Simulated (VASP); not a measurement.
Set up this calculation in VASP 6.6.1, as the native input.

* Task: dielectric tensor
* Functional: r2SCAN
* Potentials or basis: VASP PAW PBE potentials, release 64 (Ga_d, N)
* Cutoff: 520 eV
* k mesh: 8 × 8 × 8
* Occupations: gaussian, width 0.01 eV
* Spin: no spin polarisation
* Dipole correction: no
* Further INCAR settings: ALGO = Normal; EDIFF = 1e-08

The structure of GaN lies in POSCAR:

```
GaN
1.0
    0.0000000000      2.2489525411      2.3389106427
    2.2489525411      0.0000000000      2.3389106427
    2.2489525411      2.2489525411      0.0000000000
Ga N
1 1
Direct
    0.0000000000      0.0000000000      0.0000000000
    0.2500000000      0.2500000000      0.2500000000
```

This cell differs from its parent crystal: uniaxial z strain +4.0%.

These files were run (other wordings do the same):

INCAR

```
ALGO = Normal
EDIFF = 1E-8
ENCUT = 520
ISIF = 2
ISMEAR = 0
LASPH = T
LCALCEPS = T
LCHARG = F
LMIXTAU = T
LREAL = F
LWAVE = F
METAGGA = R2SCAN
NELM = 60
PREC = Accurate
SIGMA = 0.01
```

KPOINTS

```
k-points
0
Gamma
  8 8 8
```

Potentials or basis: VASP PAW PBE potentials, release 64 (Ga_d, N).

Command:

```sh
$ cat potpaw_PBE.64/Ga_d/POTCAR potpaw_PBE.64/N/POTCAR > POTCAR
$ mpirun -np 1 vasp_std > vasp.out
```

Results of the run:

```yaml
Band_gap_on_the_k_mesh: 1.83 eV
Electronic_dielectric_tensor_diagonal: 5.59, 5.59, 5.68
Born_charges_mean_of_the_diagonal: Ga +2.69; N -2.69 e
```

Caveat: the cell differs from its parent crystal (uniaxial z strain +4.0%); the structure was generated, so it needn't be the stable form of GaN.

It took 47 min on 1 thread of Intel Xeon 8259CL, on a shared host, peak memory 0.44 GiB.

A closer look at the VASP input:

There is a warning in the output of the VASP run above:

```
One or more components of EFIELD_PEAD are too large for comfort. In
all probability, you are too near to the onset of Zener tunneling.
Possible SOLUTIONS:
) Choose a smaller electric field.
) Use a less dense grid of k-points.
```

The finite field is too strong for this gap and k mesh. Near the onset of Zener tunnelling the polarised state is no longer stable, and the response needn't be linear. A weaker field also needs a tight EDIFF, as the signal shrinks with it.

The run was repeated with this line in the INCAR, and nothing else changed:

```
EFIELD_PEAD = 0.002 0.002 0.002
```

The warning no longer appears.

|  | first run | second run |
| --- | --- | --- |
| electronic dielectric constant, mean of the diagonal | 5.62 | 5.54 |
| largest Born charge in size, mean of the diagonal (e) | 2.69 | 2.74 |

With the change the largest Born charge rises by 0.05 e and the dielectric constant falls by 0.08 (1.4 %). The weaker field's signal is nearer the noise of the electronic convergence, so the difference is a guide to the uncertainty rather than a correction.

Both runs used VASP 6.6.1, the later one in a build with local bug fixes that don't change this comparison. The second took 9.3 min on one core of an Intel Xeon 6975P-C, on a shared host.
